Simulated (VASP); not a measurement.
# BeB (P-6m2) in VASP: notebook

BeB is run at these levels: PBE; tasks: relaxation of cell and atoms.

All numbers are computed with VASP 6.6.1; they aren't measurements. Logs are shortened: lines on timing, memory, paths and dates and some standing lists are left out, and cuts for length are marked.

### Step 1. The cell of the first run

It takes space group P-6m2 (No. 187, hexagonal). Conventional cell: a = 2.270 Å, b = 2.270 Å, c = 9.494 Å, α = 90.00°, β = 90.00°, γ = 120.00°. Within 2.7 Å of Be (site symmetry 3m) lie 6 B at 2.05 to 2.07 Å and 6 Be at 2.27 Å. Be (site symmetry -6m2) has 6 B at 2.05 Å and 6 Be at 2.27 Å within 2.7 Å. B (site symmetry 3m) has 6 Be at 2.05 to 2.07 Å and 6 B at 2.27 Å within 2.7 Å. B (site symmetry -6m2) has 6 Be at 2.05 Å and 6 B at 2.27 Å within 2.7 Å.

The cell was generated, and may not be a known phase.

### Step 2. Relaxation of cell and atoms, PBE

File INCAR:

```
SYSTEM = BeB
PREC = Accurate
ENCUT = 600
EDIFF = 1E-7
ISMEAR = 0
SIGMA = 0.1
LREAL = .FALSE.
LASPH = .TRUE.
NELM = 80
ALGO = Normal
ISIF = 3
LWAVE = .FALSE.
LCHARG = .FALSE.
GGA = PE
IBRION = 2
NSW = 100
EDIFFG = -0.01
```

File KPOINTS:

```
regular mesh
0
G
  18 18 4
  0 0 0
```

File POSCAR:

```
BeB
1.0
    2.2696558697      0.0000000000      0.0000000000
   -1.1348279348      1.9655796410      0.0000000000
    0.0000000000      0.0000000000      9.4937701276
Be B
3 3
Direct
    0.0000000000      0.0000000000      0.6654350563
    0.0000000000      0.0000000000      0.0000000000
    0.0000000000      0.0000000000      0.3345649437
    0.3333333333      0.6666666667      0.8337550729
    0.3333333333      0.6666666667      0.1662449271
    0.6666666667      0.3333333333      0.5000000000
```

Potentials or basis: VASP PAW PBE potentials, release 64 (Be, B).

Command:

```sh
$ cat potpaw_PBE.64/Be/POTCAR potpaw_PBE.64/B/POTCAR > POTCAR
$ mpirun -np 1 vasp_std > vasp.out
```

OUTCAR:

```text
SYSTEM = BeB
   PREC = Accurate
   ENCUT = 600
   EDIFF = 1E-7
   ISMEAR = 0
   LREAL = .FALSE.
   LASPH = .TRUE.
   NELM = 80
   ISIF = 3
   GGA = PE
   IBRION = 2
   NSW = 100
   EDIFFG = -0.01

 ion  position               nearest neighbor table
   1  0.000  0.000  0.665-   6 2.05   6 2.05   6 2.05   4 2.07   4 2.07   4 2.07
   2  0.000  0.000  0.000-   4 2.05   5 2.05   4 2.05   5 2.05   4 2.05   5 2.05
   3  0.000  0.000  0.335-   6 2.05   6 2.05   6 2.05   5 2.07   5 2.07   5 2.07
   4  0.333  0.667  0.834-   2 2.05   2 2.05   2 2.05   1 2.07   1 2.07   1 2.07
   5  0.333  0.667  0.166-   2 2.05   2 2.05   2 2.05   3 2.07   3 2.07   3 2.07
   6  0.667  0.333  0.500-   1 2.05   3 2.05   1 2.05   3 2.05   1 2.05   3 2.05

  LATTYP: Found a hexagonal cell.
 ALAT       =     2.2696558697
 C/A-ratio  =     4.1829117155

  Lattice vectors:

 A1 = (   2.2696558697,   0.0000000000,   0.0000000000)
 A2 = (  -1.1348279348,   1.9655796410,   0.0000000000)
 A3 = (   0.0000000000,   0.0000000000,   9.4937701276)

Analysis of symmetry for initial positions (statically):
=====================================================================
 Subroutine PRICEL returns:
 Original cell was already a primitive cell.

 Routine SETGRP: Setting up the symmetry group for a
 hexagonal supercell.

 Subroutine GETGRP returns: Found 12 space group operations
 (whereof 12 operations were pure point group operations)
 out of a pool of 24 trial point group operations.

The static configuration has the point symmetry D_3h.

Analysis of symmetry for dynamics (positions and initial velocities):
=====================================================================
 Subroutine PRICEL returns:
 Original cell was already a primitive cell.

 Routine SETGRP: Setting up the symmetry group for a
 hexagonal supercell.

 Subroutine GETGRP returns: Found 12 space group operations
 (whereof 12 operations were pure point group operations)
 out of a pool of 24 trial point group operations.

The dynamic configuration has the point symmetry D_3h.

 Subroutine INISYM returns: Found 12 space group operations
 (whereof 12 operations are pure point group operations),
 and found     1 'primitive' translations

----------------------------------------------------------------------------------------

                                     Primitive cell

  volume of cell :      42.3535

  direct lattice vectors                    reciprocal lattice vectors
     2.269655870  0.000000000  0.000000000     0.440595428  0.254377889  0.000000000
    -1.134827935  1.965579641  0.000000000     0.000000000  0.508755778  0.000000000
     0.000000000  0.000000000  9.493770128     0.000000000  0.000000000  0.105332232

  length of vectors
     2.269655870  2.269655870  9.493770128     0.508755778  0.508755778  0.105332232

  position of ions in fractional coordinates (direct lattice)
     0.000000000  0.000000000  0.665435056
     0.000000000  0.000000000  0.000000000
     0.000000000  0.000000000  0.334564944
     0.333333333  0.666666667  0.833755073
     0.333333333  0.666666667  0.166244927
     0.666666667  0.333333333  0.500000000

  ion indices of the primitive-cell ions
   primitive index   ion index
                 1           1
                 2           2
                 3           3
                 4           4
                 5           5
                 6           6

----------------------------------------------------------------------------------------

 KPOINTS: regular mesh

Automatic generation of k-mesh.
 Grid dimensions read from file:
 generate k-points for:   18   18    4

 Generating k-lattice:

  Cartesian coordinates                     Fractional coordinates (reciprocal lattice)
     0.024477524  0.014132105  0.000000000     0.055555556  0.000000000  0.000000000
     0.000000000  0.028264210  0.000000000     0.000000000  0.055555556  0.000000000
     0.000000000  0.000000000  0.026333058     0.000000000  0.000000000  0.250000000

  Length of vectors
     0.028264210  0.028264210  0.026333058

  Shift w.r.t. Gamma in fractional coordinates (k-lattice)
     0.000000000  0.000000000  0.000000000

 Subroutine IBZKPT returns following result:
 ===========================================

 Found    111 irreducible k-points:

 Following reciprocal coordinates:
            Coordinates               Weight
  0.000000  0.000000  0.000000      1.000000
  0.055556  0.000000  0.000000      6.000000
  0.111111  0.000000  0.000000      6.000000
  0.166667  0.000000  0.000000      6.000000
  0.222222 -0.000000  0.000000      6.000000
  0.277778  0.000000  0.000000      6.000000
[... 16 lines left out ...]
  0.333333  0.111111  0.000000     12.000000
  0.388889  0.111111  0.000000     12.000000
 [... further k-points ...]
   k-points           NKPTS =    111   k-points in BZ     NKDIM =    111   number of bands    NBANDS=     11
   number of dos      NEDOS =    301   number of ions     NIONS =      6
   total plane-waves  NPLWV =  25920
   dimension x,y,z NGX =    18 NGY =   18 NGZ =   80
   dimension x,y,z NGXF=    36 NGYF=   36 NGZF=  160
   ions per type =               3   3
   NGX,Y,Z   is equivalent  to a cutoff of  13.18, 13.18, 14.01 a.u.
   NGXF,Y,Z  is equivalent  to a cutoff of  26.37, 26.37, 28.02 a.u.
 SYSTEM =  BeB
   PREC   = accura    normal or accurate (medium, high low for compatibility)
   ISTART =      0    job   : 0-new  1-cont  2-samecut
   ICHARG =      2    charge: 1-file 2-atom 10-const
   ISPIN  =      1    spin polarized calculation?
   LNONCOLLINEAR =      F non collinear calculations
   LSORBIT =      F    spin-orbit coupling
   LASPH  =      T    aspherical Exc in radial PAW
   ENCUT  =  600.0 eV  44.10 Ry    6.64 a.u.   4.53  4.53 18.96*2*pi/ulx,y,z
   NELM   =     80;   NELMIN=  2; NELMDL= -5     # of ELM steps
   EDIFF  = 0.1E-06   stopping-criterion for ELM
   LREAL  =      F    real-space projection
   EDIFFG = -.1E-01   stopping-criterion for IOM
   NSW    =    100    number of steps for IOM
   IBRION =      2    ionic relax: 0-MD 1-quasi-New 2-CG
   NFREE  =      1    steps in history (QN), initial steepest desc. (CG)
   ISIF   =      3    stress and relaxation
   ISYM   =      2    0-nonsym 1-usesym 2-fastsym
   POTIM  = 0.5000    time-step for ionic-motion
   TEBEG  =    0.0;   TEEND  =   0.0 temperature during run
   PSTRESS=    0.0 pullay stress
   NELECT =      15.0000    total number of electrons
   NUPDOWN=      -1.0000    fix difference up-down
   EMIN   =  10.00;   EMAX   =-10.00  energy-range for DOS
   EFERMI =   0.00;   METHOD = LEGACY
   ISMEAR =     0;   SIGMA  =   0.10  broadening in eV -4-tet -1-fermi 0-gaus
   EFERMI_NEDOS =   21; number of points for ismear=-14 and -15
   IALGO  =     38    algorithm
   IMIX   =      4    mixing-type and parameters
     AMIX     =   0.40;   BMIX     =  1.00
     AMIX_MAG =   1.60;   BMIX_MAG =  1.00
  volume/ion in A,a.u.               =       7.06        47.64
  Fermi-wavevector in a.u.,A,eV,Ry     =   1.158267  2.188808 18.253347  1.341583
  Thomas-Fermi vector in A             =   2.294871
   LORBIT       =      0    0 simple, 1 ext, 2 COOP (PROOUT), +10 PAW based schemes
   GGA     = PE    functional components
   LHFCALC =     F    Hartree Fock is set to
   AEXX    =    0.0000 exact exchange contribution
   IVDW    =     0    specifies the selected vdW correction
   LEPSILON=     F    determine dielectric tensor
   LRPA    =     F    only Hartree local field effects (RPA)
 conjugate gradient relaxation of ions
 non-spin polarized calculation
 Gauss-broadening in eV      SIGMA  =   0.10
  energy-cutoff  :      600.00
  volume of cell :       42.35
 maximum number of plane-waves:      1447
   NGX =  9   NGY =  9   NGZ = 37

--------------------------------------- Ionic step        1  -------------------------------------------

 number of electron      15.0000000 magnetization

 Free energy of the ion-electron system (eV)
  ---------------------------------------------------
  ext. energy  EPLUGINS =         0.00000000
  ---------------------------------------------------
  free energy    TOTEN  =       -27.57238149 eV

  energy without entropy =      -27.56464862  energy(sigma->0) =      -27.56851505

------------------------ aborting loop because EDIFF is reached ----------------------------------------

  FORCE on cell =-STRESS in cart. coord.  units (eV):
  Direction    XX          YY          ZZ          XY          YZ          ZX
  --------------------------------------------------------------------------------------
  -------------------------------------------------------------------------------------
  Total        0.1479808      0.1479808     -0.2499875      0.0000000     -0.0000000      0.0000000
  in kB        5.5979170      5.5979170     -9.4566995      0.0000000     -0.0000000      0.0000000
  external PRESSURE =       0.5797115 kB  Pullay stress =       0.0000000 kB
[... 105 lines left out ...]
  energy  without entropy=      -27.5652376568  energy(sigma->0) =      -27.56911919

--------------------------------------- Ionic step        4  -------------------------------------------

 number of electron      15.0000000 magnetization

 Free energy of the ion-electron system (eV)
  ---------------------------------------------------
  ext. energy  EPLUGINS =         0.00000000
  ---------------------------------------------------
  free energy    TOTEN  =       -27.57306999 eV

  energy without entropy =      -27.56530648  energy(sigma->0) =      -27.56918824

 E-fermi :   7.8738     XC(G=0): -11.5834

 val. band max:        7.8355693220   @ k =   0.2778   0.1111   0.5000
 cond. band min:       7.8788666791   @ k =   0.3333   0.2222   0.0000
 fundamental gap:      0.0432973572
 Fermi energy:         7.8737847427

 k-point     1 :       0.0000    0.0000    0.0000
  band No.  band energies     occupation
      1      -6.7052      2.00000
      2      -5.6427      2.00000
      3      -5.6389      2.00000
      4      -1.0240      2.00000
      5      -0.9211      2.00000
      6       2.8850      2.00000
      7       9.5959      0.00000
      8      16.1863      0.00000
      9      16.2434      0.00000
     10      18.1087      0.00000
     11      18.1087      0.00000
[... 309 lines left out ...]
 k-point    24 :       0.3889    0.1111    0.0000
  band No.  band energies     occupation
      1      -0.5112      2.00000
      2       0.5221      2.00000
      3       0.5684      2.00000
      4       2.8227      2.00000
      5       3.2747      2.00000
      6       3.2813      2.00000
      7       6.0905      2.00000
      8       6.0957      2.00000
      9       8.4124      0.00000
     10      10.2235      0.00000
     11      10.8030      0.00000

 [... further k-points ...]

------------------------ aborting loop because EDIFF is reached ----------------------------------------

  FORCE on cell =-STRESS in cart. coord.  units (eV):
  Direction    XX          YY          ZZ          XY          YZ          ZX
  --------------------------------------------------------------------------------------
  -------------------------------------------------------------------------------------
  Total       -0.0103926     -0.0103926     -0.0017096     -0.0000000      0.0000000     -0.0000000
  in kB       -0.3924330     -0.3924330     -0.0645568     -0.0000000      0.0000000     -0.0000000
  external PRESSURE =      -0.2831409 kB  Pullay stress =       0.0000000 kB
[... 21 lines left out ...]
  FREE ENERGIE OF THE ION-ELECTRON SYSTEM (eV)
  ---------------------------------------------------
  free  energy   TOTEN  =       -27.5730699887 eV

  energy  without entropy=      -27.5653064839  energy(sigma->0) =      -27.56918824

 reached required accuracy - stopping structural energy minimisation
```

Wall time 75 s (1 thread of AMD EPYC 9R45 (Zen 5), shared host); peak memory 0.17 GiB.

Results:

```
Free energy                           : -27.5731 eV
Relaxed volume                        : 7.07 Å³/atom
Relaxed cell                          : a = 2.274 Å, b = 2.274 Å, c = 9.473 Å, α = 90.00°, β = 90.00°, γ = 120.00°
Space group after relaxing (to 0.1 Å) : P-6m2 (No. 187)
Energy gained by relaxing             : 0.1 meV/atom
Ionic steps                           : 4
Pressure after relaxing               : 0.0 GPa
Largest force after relaxing          : 0.009 eV/Å
```

Forces in eV/Å, atoms in the order of the input:
```
Be   0.000  0.000  0.009
Be   0.000  0.000  0.000
Be   0.000  0.000 -0.009
B    0.000  0.000  0.008
B    0.000  0.000 -0.008
B    0.000  0.000  0.000
```

Step by step:
| step | energy change (eV) | largest force (eV/Å) | pressure (GPa) | volume (Å³) |
| --- | --- | --- | --- | --- |
| 1 | 0.0000 | 0.0276 | 0.06 | 42.35 |
| 2 | -0.0006 | 0.0170 | 0.16 | 42.37 |
| 3 | -0.0006 | 0.0172 | 0.19 | 42.37 |
| 4 | -0.0007 | 0.0093 | -0.03 | 42.43 |

Final structure:
```
Be B
1.0
     2.27420    0.00000    0.00000
    -1.13710    1.96952    0.00000
     0.00000    0.00000    9.47288
Be B
3 3
Direct
  0.00000 0.00000 0.66571
  0.00000 0.00000 0.00000
  0.00000 0.00000 0.33429
  0.33333 0.66667 0.83395
  0.33333 0.66667 0.16605
  0.66667 0.33333 0.50000
```

Caveat: the highest band isn't always empty, so the run may have too few bands.

### Step 3. Relaxation of cell and atoms, PBE

File INCAR:

```
SYSTEM = BeB
PREC = Accurate ; ENCUT = 600
EDIFF = 1E-7 ; ISMEAR = 0
SIGMA = 0.1 ; LREAL = .False.
LASPH = .True. ; NELM = 100
ALGO = Normal ; ISIF = 3
LWAVE = .False. ; LCHARG = .False.
GGA = PE ; IBRION = 2
NSW = 100 ; EDIFFG = -0.01
```

File KPOINTS:

```
Automatic mesh
0
Gamma
  24 24 30
  0 0 0
```

File POSCAR:

```
BeB
1.0
    3.1088725164      0.0000000000      0.0000000000
   -1.5544362582      2.6923625763      0.0000000000
    0.0000000000      0.0000000000      1.8275707477
Be B
1 1
Direct
    0.3333333333      0.6666666667      0.5000000000
    0.6666666667      0.3333333333      0.0000000000
```

Potentials or basis: VASP PAW PBE potentials, release 64 (Be, B).

Command:

```sh
$ cat potpaw_PBE.64/Be/POTCAR potpaw_PBE.64/B/POTCAR > POTCAR
$ mpirun -np 1 vasp_std > vasp.out
```

It took 81 s on 1 thread of AMD EPYC 9R45 (Zen 5), shared host; peak memory 0.22 GiB.

Results (log left out):

| Quantity | Value |
| --- | --- |
| Free energy | -10.1298 eV |
| Relaxed volume | 7.70 Å³/atom |
| Relaxed cell | a = 3.119 Å, b = 3.119 Å, c = 1.829 Å, α = 90.00°, β = 90.00°, γ = 120.00° |
| Space group after relaxing (to 0.1 Å) | P-6m2 (No. 187) |
| Energy gained by relaxing | 0.2 meV/atom |
| Ionic steps | 2 |
| Pressure after relaxing | 0.0 GPa |
| Band gap on the k mesh | zero (an odd number of electrons rules out a gap without spin polarisation) |

Stress tensor (GPa, compression positive):
```
 0.10  0.00  0.00
 0.00  0.10  0.00
 0.00  0.00 -0.18
```

The path:
| step | energy change (eV) | largest force (eV/Å) | pressure (GPa) | volume (Å³) |
| --- | --- | --- | --- | --- |
| 1 | 0.0000 | 0.0000 | 1.00 | 15.30 |
| 2 | -0.0004 | 0.0000 | 0.01 | 15.40 |

Final structure:
```cif
data_structure
_symmetry_space_group_name_H-M 'P 1'
_symmetry_Int_Tables_number 1
_cell_length_a 3.1187
_cell_length_b 3.1187
_cell_length_c 1.8286
_cell_angle_alpha 90.000
_cell_angle_beta 90.000
_cell_angle_gamma 120.000
_cell_volume 15.40
loop_
_atom_site_label
_atom_site_type_symbol
_atom_site_fract_x
_atom_site_fract_y
_atom_site_fract_z
_atom_site_occupancy
Be1 Be 0.33333 0.66667 0.50000 1
B1 B 0.66667 0.33333 0.00000 1
```

Levels at points of the mesh, in eV from the Fermi level:
| k point | band 1 | band 2 | band 3 | band 4 | band 5 | band 6 |
| --- | --- | --- | --- | --- | --- | --- |
| (0.00, 0.00, 0.00) | -12.59 | -0.43 | -0.43 | 6.35 | 6.35 | 7.72 |
| (0.50, 0.00, 0.00) | -9.93 | -7.20 | -2.78 | 4.81 | 15.20 | 15.94 |
| (0.00, 0.00, 0.50) | -4.96 | -4.32 | 7.46 | 7.46 | 11.90 | 11.90 |
| (0.50, 0.00, 0.50) | -4.10 | -2.13 | 2.19 | 6.06 | 6.48 | 9.56 |

Caveat: an odd number of electrons without spin polarisation forces a metal; a magnetic or distorted state may lie lower.

A closer look at the VASP input:

There is a warning in the output of one of the VASP runs behind these results (BeB, PBE, 18×18×4 mesh):

```
Your highest band is occupied at some k-points! Unless you are
performing a calculation for an insulator or semiconductor, without
unoccupied bands, you have included TOO FEW BANDS!! Please increase
the parameter NBANDS in file INCAR to ensure that the highest band
is unoccupied at all k-points. It is always recommended to include
a few unoccupied bands to accelerate the convergence of
molecular-dynamics runs (even for insulators or semiconductors),
since the presence of unoccupied bands improves wavefunction
prediction and helps to suppress 'band-crossings'.
```

With 11 bands the highest one wasn't always empty. A run without an empty band can't tell whether further states should be occupied, and if they should, its results are off.

So the calculation was run again with this line in the INCAR, all else as before:

```
NBANDS = 17
```

The warning no longer appears.

|  | first run | second run |
| --- | --- | --- |
| energy per atom, σ → 0 (eV) | -4.5949 | -4.5949 |
| relaxed volume per atom (Å³) | 7.07 | 7.07 |
| relaxed length of the first cell vector (Å) | 2.274 | 2.274 |
| relaxed length of the third cell vector (Å) | 9.473 | 9.473 |

Here the values hardly move, which could only be known by checking.

Both runs used VASP 6.6.1, the later one in a build with local bug fixes. The second took 94 s on one core of an Intel Xeon 6975P-C, on a shared host.
